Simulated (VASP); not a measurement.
Crystal: LuBe4.

```
Lu Be
1.0
    -2.32518    2.32518    2.32518
     2.32518   -2.32518    2.32518
     2.32518    2.32518   -2.32518
Lu Be
1 4
Direct
  0.00000 0.00000 0.00000
  0.00000 0.00000 0.50000
  0.50000 0.00000 0.00000
  0.50000 0.50000 0.50000
  0.00000 0.50000 0.00000
```

| Item | Value |
| --- | --- |
| Program | VASP 6.6.1 |
| Task | relaxation of cell and atoms |
| Functional | PBE |
| Potentials or basis | VASP PAW PBE potentials, release 64 (Lu, Be) |
| Cutoff | 600 eV |
| k mesh | 6 × 6 × 6 |
| Occupations | gaussian, width 0.1 eV |
| Spin | no spin polarisation |

At the start: pressure 64.7 GPa; volume 10.06 Å³/atom.

How do energy, volume and symmetry change on relaxing?

Over 5 steps the energy falls by 1340.6 meV/atom and the volume is 21.95 Å³/atom (+118.3 %); space group Im-3m (No. 229, to 0.05 Å).

The path:
```tsv
step	energy change (eV)	largest force (eV/Å)	pressure (GPa)	volume (Å³)
1	0.0000	0.0000	64.65	50.28
2	-6.1512	0.0000	8.81	85.98
3	-6.6238	0.0000	2.88	99.45
4	-6.3935	0.0000	-4.03	130.46
5	-6.7028	0.0000	-0.27	109.76
```

Final structure:
```
CELL_PARAMETERS angstrom
-3.01620 3.01620 3.01620
3.01620 -3.01620 3.01620
3.01620 3.01620 -3.01620
ATOMIC_POSITIONS crystal
Lu 0.00000 0.00000 0.00000
Be 0.00000 0.00000 0.50000
Be 0.50000 0.00000 0.00000
Be 0.50000 0.50000 0.50000
Be 0.00000 0.50000 0.00000
```

Caveat: the volume moved by over 15 % at a fixed basis, so the end points are rough.

The PBE cell relaxation behind this (5 atoms in its input) took 3.7 min (wall time) on one MPI rank of Intel Xeon Platinum 8259CL (Skylake/Cascade Lake). Command: `mpirun -np 1 vasp_std > vasp.out`. The host was shared with other jobs, which can slow a run.

A second look at the settings:

The output of the VASP run above holds a warning:

```
Your highest band is occupied at some k-points! Unless you are
performing a calculation for an insulator or semiconductor, without
unoccupied bands, you have included TOO FEW BANDS!! Please increase
the parameter NBANDS in file INCAR to ensure that the highest band
is unoccupied at all k-points. It is always recommended to include
a few unoccupied bands to accelerate the convergence of
molecular-dynamics runs (even for insulators or semiconductors),
since the presence of unoccupied bands improves wavefunction
prediction and helps to suppress 'band-crossings'.
```

With 20 bands the highest one wasn't always empty. A run without an empty band can't tell whether further states should be occupied, and if they should, its results are off.

So the calculation was run again with this line in the INCAR, and nothing else changed:

```
NBANDS = 28
```

The warning no longer appears.

|  | first run | second run |
| --- | --- | --- |
| relaxed volume per atom (Å³) | 21.95 | 21.94 |

Here the values hardly move, which could only be known by checking.

Both runs used VASP 6.6.1, the later one in a build with local bug fixes. The second took 205 s on one core of an Intel Xeon 6975P-C, on a shared host.
